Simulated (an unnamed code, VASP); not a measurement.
# SnTeSe: VASP beside the unnamed code, part 2 of 2

Aim: how closely do two programs agree when they are given the same cell, functional and k mesh? The cell is taken from a series of runs on this material, whose earlier steps may have relaxed, scaled, displaced or heated it; both programs get it as it stands.

VASP 6.6.1 and the unnamed code.

So far: The structure; VASP: zone-centre phonons, PBE.

### Step 3. The unnamed code: zone-centre phonons, PBE

Level of this step: the unnamed code beside VASP: Kohn-Sham DFT, plane waves, PBE (unnamed code).

The unnamed code runs on its PAW soft_1 files.

The same cell, functional, mesh and smearing now go to the unnamed code, which takes its cutoff from its data sets.

Input file input.yaml:

```yaml
crystal:
  lattice:
    - [4.0325384015, 0.0, 0.0]
    - [-2.0162692007, 3.4922806974, 0.0]
    - [0.0, 0.0, 30.0]
  atoms:
    - { symbol: Sn, position: [0.0, 0.0, 0.3351482658] }
    - { symbol: Se, position: [0.3333333333, 0.6666666667, 0.3868761186] }
    - { symbol: Te, position: [0.6666666667, 0.3333333333, 0.2746422821] }
  periodic: [true, true, false]
kpoints:
  mp_grid: { grid: [12, 12, 1] }
hamiltonian:
  xc: pbe
  pseudopotentials: { kind: paw, paw: { folder: soft_1 } }
scf:
  occupations: { method: methfessel_paxton, width: 0.2 }
output:
  eigenvalues: true
phonons:
  method: dfpt
```

The run is started by

```bash
dft run input.yaml --threads 8 --pin off --max-ram 16384MiB --backend cpu --events-out ev --progress --plain --runs-dir out
```

Numbers of over 12 decimals in the logs are rounded to 6 here.

The log of the run:

```text
Engine: dft, x86_64-unknown-linux-gnu
Pseudopotentials: kind: paw
Pseudopotential: Sn, paw, valence charge 14, recommended cutoff 420 eV (normal), soft_1/Sn.paw
Pseudopotential: Se, paw, valence charge 16, recommended cutoff 420 eV (normal), soft_1/Se.paw
Pseudopotential: Te, paw, valence charge 16, recommended cutoff 420 eV (normal), soft_1/Te.paw
Functional definition: PBE
  parameter kappa = 0.804
  parameter beta = 0.066725
  exchange = pbe_x(kappa = kappa, mu = beta*pi^2/3)
  correlation = pbe_c(beta = beta)
Crystal: 3 atoms, lattice volume = 422.483 Å³
Basis set: ecut = 420 eV, 8309 PW (Γ), exchange–correlation on 54×54×432 points (8 copies of the dense FFT grid, shifted against one another)
Bands: 28, of which v1, the nominal top of the filled ones, is band 23 counted from 1 (22 counted from 0)
Symmetry: 6 space group operations
k-points: 43 of 144 (irreducible under 2 space group operations, time reversal used)
Non-local potential: Sn, projectors of the file, l = 0: 2, l = 1: 2, l = 2: 2, l = 3: 1
Non-local potential: Se, projectors of the file, l = 0: 2, l = 1: 2, l = 2: 3, l = 3: 1
Non-local potential: Te, projectors of the file, l = 0: 2, l = 1: 2, l = 2: 2, l = 3: 1
PAW form: soft (Blöchl's): semilocal exchange-correlation on the pseudo side does not see the compensation charge
PAW one-centre angular grid: Sn, 590 points (default); XC on 64 Gauss nodes
PAW one-centre angular grid: Se, 590 points (default); XC on 64 Gauss nodes
PAW one-centre angular grid: Te, 590 points (default); XC on 64 Gauss nodes
Initial density: superposition of atomic densities (neutral atoms: chi_scale 0, normalization atom)
Initial wavefunctions: pseudopotential atomic-orbital guess
Functional: x = pbe(κ = 0.804, μ = 0.219515), c = pbe(β = 0.066725)
iter 1 solved again at ethr=1.96e-3 eV; its pass at ethr=3.10e-3 eV (dr2=9.02e-1 eV) is discarded
SCF iter   1: F=—  HF=-18474.148662 eV  |F-HF|=—  |Δ(HF+E_count)|=         —  Δρ=1.11e-2  dr2=9.13e-1  ethr=1.96e-3  ⟨swp⟩=1.0  Hψ=9461  notcnv=0
preconditioner: auto → LDOS  [metal: Δε(μ)=0.051 eV  Ē_g=8.945 eV  σ=0.200 eV  W_gap=0.21  n_scr=48 (ndim 8)  ℏωp=7.2 eV  f_vac=0.755  D(μ)=0.90/eV (n_scr^D=4)  β→1.0]
SCF iter   2: F=—  HF=-18474.101733 eV  |F-HF|=—  |Δ(HF+E_count)|=   4.69e-2  S|Δr|=    0.00e0  Δρ=7.35e-3  dr2=1.11e0  ethr=1.96e-3  ⟨swp⟩=4.1  Hψ=3116  notcnv=0  defer=9
SCF iter   3: F=—  HF=-18473.954334 eV  |F-HF|=—  |Δ(HF+E_count)|=   1.47e-1  S|Δr|=    0.00e0  Δρ=1.39e-3  dr2=3.73e-2  ethr=1.96e-3  ⟨swp⟩=3.1  Hψ=2087  notcnv=0  defer=12
SCF iter   4: F=—  HF=-18473.952610 eV  |F-HF|=—  |Δ(HF+E_count)|=   1.72e-3  S|Δr|=    0.00e0  Δρ=5.62e-4  dr2=3.40e-3  ethr=8.11e-5  ⟨swp⟩=3.1  Hψ=2178  notcnv=0  defer=12
SCF iter   5: F=—  HF=-18473.951918 eV  |F-HF|=—  |Δ(HF+E_count)|=   6.91e-4  S|Δr|=    0.00e0  Δρ=1.23e-4  dr2=1.38e-4  ethr=7.39e-6  ⟨swp⟩=2.9  Hψ=1902  notcnv=0  defer=12
SCF iter   6: F=—  HF=-18473.951968 eV  |F-HF|=—  |Δ(HF+E_count)|=   4.96e-5  S|Δr|=    0.00e0  Δρ=4.04e-5  dr2=1.78e-5  ethr=2.99e-7  ⟨swp⟩=3.3  Hψ=2292  notcnv=0  defer=12
SCF iter   7: F=—  HF=-18473.951971 eV  |F-HF|=—  |Δ(HF+E_count)|=   3.35e-6  S|Δr|=    0.00e0  Δρ=1.15e-5  dr2=5.13e-7  ethr=3.87e-8  ⟨swp⟩=3.1  Hψ=1993  notcnv=0  defer=12
SCF iter   8: F=—  HF=-18473.952018 eV  |F-HF|=—  |Δ(HF+E_count)|=   4.65e-5  S|Δr|=    0.00e0  Δρ=3.13e-6  dr2=5.35e-8  ethr=1.11e-9  ⟨swp⟩=3.7  Hψ=2781  notcnv=0  defer=12
SCF iter   9: F=—  HF=-18473.952018 eV  |F-HF|=—  |Δ(HF+E_count)|=   6.49e-9  S|Δr|=    0.00e0  Δρ=1.05e-6  dr2=4.14e-9  ethr=1.16e-10  ⟨swp⟩=2.9  Hψ=2397  notcnv=0  defer=12
SCF iter  10: F=—  HF=-18473.952018 eV  |F-HF|=—  |Δ(HF+E_count)|=   3.44e-8  S|Δr|=    0.00e0  Δρ=2.52e-7  dr2=1.89e-10  ethr=9.00e-12  ⟨swp⟩=3.2  Hψ=2368  notcnv=0  defer=12
SCF iter  11: F=—  HF=-18473.952018 eV  |F-HF|=—  |Δ(HF+E_count)|=   5.76e-9  S|Δr|=    0.00e0  Δρ=5.77e-8  dr2=2.35e-11  ethr=1.00e-12  ⟨swp⟩=2.1  Hψ=1989  notcnv=0  defer=12
SCF iter  12: F=-18473.952018 eV  HF=-18473.952018 eV  |F-HF|=1.27e-10  |Δ(HF+E_count)|=   1.10e-9  S|Δr|=    0.00e0  Δρ=1.18e-8  dr2=7.34e-13  ethr=1.00e-12  ⟨swp⟩=16.1  Hψ=8019  notcnv=0
SCF 1 converged in 12 iterations: F = -18473.952018 eV  dr2 = 7.34e-13
  greatest PAW one-centre occupation: 1.000 electrons in one spin orbital (limit 2), on the Se atom at site 1 (counted from 0), in its partial waves of l = 2
DFPT response loops at Γ: preconditioner auto → none (partly filled bands, converged f_vac=0.759); β = 0.50; Broyden in place of MSR1
SCF converged after 12 iterations
Stability not checked: this state was not tested for a lower state beside it, because cold or Methfessel-Paxton smearing, or corrected tetrahedra, fill the levels in a way that the test cannot read (fill_not_monotonic; see scf.lower_state_search)
Free energy (F): -18473.952018 eV
Harris-Foulkes:  -18473.952018 eV  (|F-HF|=1.27e-10)
Internal energy: -18473.950797 eV  (E = F + TS)
E sigma→0 (E₀):  -18473.951713 eV
Entropy (-TS):   -0.001221 eV (-0.407 meV/atom)
Fermi energy:    -5.314183 eV
--- Per-component energies (eV) ---
  E_band       = -1375.418413
  E_kinetic    = 448.834959
  E_local      = -84148.627116  (includes V_loc(G=0)·N_el)
  E_nonlocal   = -143.400962
  E_hartree    = 41824.083614
  E_xc         = -331.427910
  E_vxc        = -269.932832  (∫ρ·V_xc dr)
  E_paw        = -11172.518840  (= ΣΔE_a)
  E_vpaw       = -910.459744  (= ΣTr[D̂ρ^β])
  E_aug_tail   = 0.000039  (compensation charges beyond the density's cutoff)
  E_ewald      = 35049.105419
  E_smearing   = -0.001221  (= −TS)
  E_closure    = 0.000000  (closes the sum)
  Σ components = -18473.952018   (vs F -18473.952018, Δ=0.00e0)
--- Band table (eV; the first three rows and the last of 43) ---
  k-point 0: bands = [... 19 lower, -6.4817, -6.4817, -5.2956, -5.2956, -4.7062, -2.6852, -1.7774, -1.7774, ... 1 higher]
  k-point 1: bands = [... 19 lower, -6.7669, -6.6150, -5.8092, -5.3277, -4.3153, -2.3589, -1.7958 (-1.7958°), -1.6293, ... 1 higher]
  k-point 2: bands = [... 19 lower, -6.9279, -6.8211, -6.5299, -5.4321, -4.0392, -2.3418, -1.2813 (-1.2813°), -1.1321, ... 1 higher]
  k-point 42: bands = [... 19 lower, -8.7931, -8.0056, -6.8526, -6.1594, -4.3177, -1.5568, -0.7225, -0.3105, ... 1 higher]
  ° read free of the cell's end (the report's vacuum.weakly_bound_levels)
--- Phonons (Γ-DFPT): 6 representative perturbations + reference, on 43 of 144 k-points (Σ response iterations 23) ---
  k mesh reduced under 2 symmetry operations, with k and −k counted as one. Each operation leaves every solved perturbation unchanged. A smaller set is not used because it would not reduce the number of displacements times k-points to solve
  ASR residual: 1.128e-4 → 0.000e0 eV/Å²; symmetrization residual: 3.519e-5 eV/Å²
  ASR residual per site (eV/Å²): 1.13e-4 4.61e-5 3.22e-5
  Γ frequencies (cm⁻¹): 0.00 0.00 0.00 76.80 76.80 111.35 111.35 130.50 204.68
  non-analytic LO–TO correction: not included (Born effective charges unavailable; polar crystals: no LO–TO splitting at Γ)
```

It took 40 s on 8 threads of AMD EPYC 7B13 (Zen 3), shared host; peak memory 2.3 GiB.

### Step 4. Side by side

Known differences besides the potentials themselves: the unnamed code cuts the interaction across the vacuum, VASP repeats the sheet with a dipole correction (LDIPOL); the data sets hold 46 valence electrons in the unnamed code (on its PAW soft_1 files) and 26 in VASP; the cutoff is 420 eV in the unnamed code and 500 eV in VASP. Total energies have different zeros and are not compared.

Both answers:

```csv
quantity,unnamed code,VASP,difference
frequency 1 of the sorted lists (cm⁻¹),0.0,-42.8,+42.8
```

That frequency is where the two lists differ most. Here are all the zone-centre modes by rising frequency (cm⁻¹; imaginary ones negative). Three are rigid translations and should lie at zero:

```csv
program,modes
unnamed code,"0.0, 0.0, 0.0, 76.8, 76.8, 111.3, 111.3, 130.5, 204.7"
VASP,"-42.8, -0.5, -0.5, 76.7, 76.7, 110.9, 110.9, 126.8, 199.7"
```

Not compared: the zone-centre modes one by one (VASP has an acoustic mode far from zero). Where the cell holds vacuum, a pressure given here is an average over it and none of the material.

### Step 5. Outcome

| Quantity | Value |
| --- | --- |
| difference in frequency 1 of the sorted lists (zone-centre phonons, PBE) | 43 cm⁻¹ |

In words: The difference in frequency 1 of the sorted lists is 43 cm⁻¹ (zone-centre phonons, PBE). The data sets hold unlike numbers of valence electrons (46 in the unnamed code and 26 in VASP), so part of the differences may come from the potentials. What causes the difference of the zone-centre phonons, PBE pair stays open here. How closely two codes agree says nothing of how well the functional describes the real material.

### Correction: the dipole correction in a response run

The run discussed here is from an earlier part, so its input isn't shown above.

The input of VASP's phonon run of SnTeSe at PBE combines linear response (IBRION = 8) with the dipole correction (LDIPOL). VASP doesn't warn of that, but in this version the combination can spoil the modes that move atoms along the normal. The modes show it: a free slab can be moved in any direction at no cost, so three of them must be zero, yet only two lie within 10 cm⁻¹ of zero.

The rerun leaves the dipole correction out. Changes to INCAR:

```diff
-LDIPOL = .TRUE.
-IDIPOL = 3
-DIPOL = 0.5 0.5 0.332
-LVHAR = .TRUE.
-KPAR = 2
+KPAR = 8
```

KPAR shares the k points among the ranks. Before and after:

| run | LDIPOL |
| --- | --- |
| first run | on |
| rerun | off |
| finite displacements | on |

The modes in cm⁻¹, with imaginary ones negative and each column sorted, so that a row need not be the same vibration throughout:

| no. | first run | rerun | finite displacements | unnamed code, unchanged |
| --- | --- | --- | --- | --- |
| 1 | -42.8 | -0.5 | -0.4 | 0.0 |
| 2 | -0.5 | -0.5 | -0.4 | 0.0 |
| 3 | -0.5 | -0.1 | -0.1 | 0.0 |
| 4 | 76.7 | 76.8 | 76.8 | 76.8 |
| 5 | 76.7 | 76.8 | 76.8 | 76.8 |
| 6 | 110.9 | 110.9 | 111.1 | 111.3 |
| 7 | 110.9 | 110.9 | 111.1 | 111.3 |
| 8 | 126.8 | 130.9 | 130.9 | 130.5 |
| 9 | 199.7 | 205.1 | 205.3 | 204.7 |

Finite displacements (IBRION = 6) are an independent check, and do work with the dipole correction. Row by row, the rerun and that check differ by at most 0.2 cm⁻¹. The first run was on 2 MPI ranks of Intel Xeon Platinum 8488C (Sapphire Rapids), shared host. The new runs used another build of VASP 6.6.1, on 8 MPI ranks of AMD EPYC (Zen 3) in a virtual machine, shared host.

Row by row, the first run and the rerun differ most at no. 1 (-42.8 against -0.5 cm⁻¹) and no. 9 (199.7 against 205.1 cm⁻¹). Row by row, the rerun and the unnamed code differ by at most 0.6 cm⁻¹. The new values replace the first ones. The other numbers above are still those of the first settings.

[Lines on the potential files, build, host, timing and source positions are cut from VASP's logs without a mark.]

[Logs are printed without paths, hosts, clocks, repeated set-up lines and the standing remarks that a program may print on its own settings, such as how far it seeks lower states.]

[Hosts, paths, dates, database ids (printed as entryN), source tags and the programs' standing remarks are cut or masked in the printed files.]

[VASP runs that did not converge can be left out without a line of their own.]
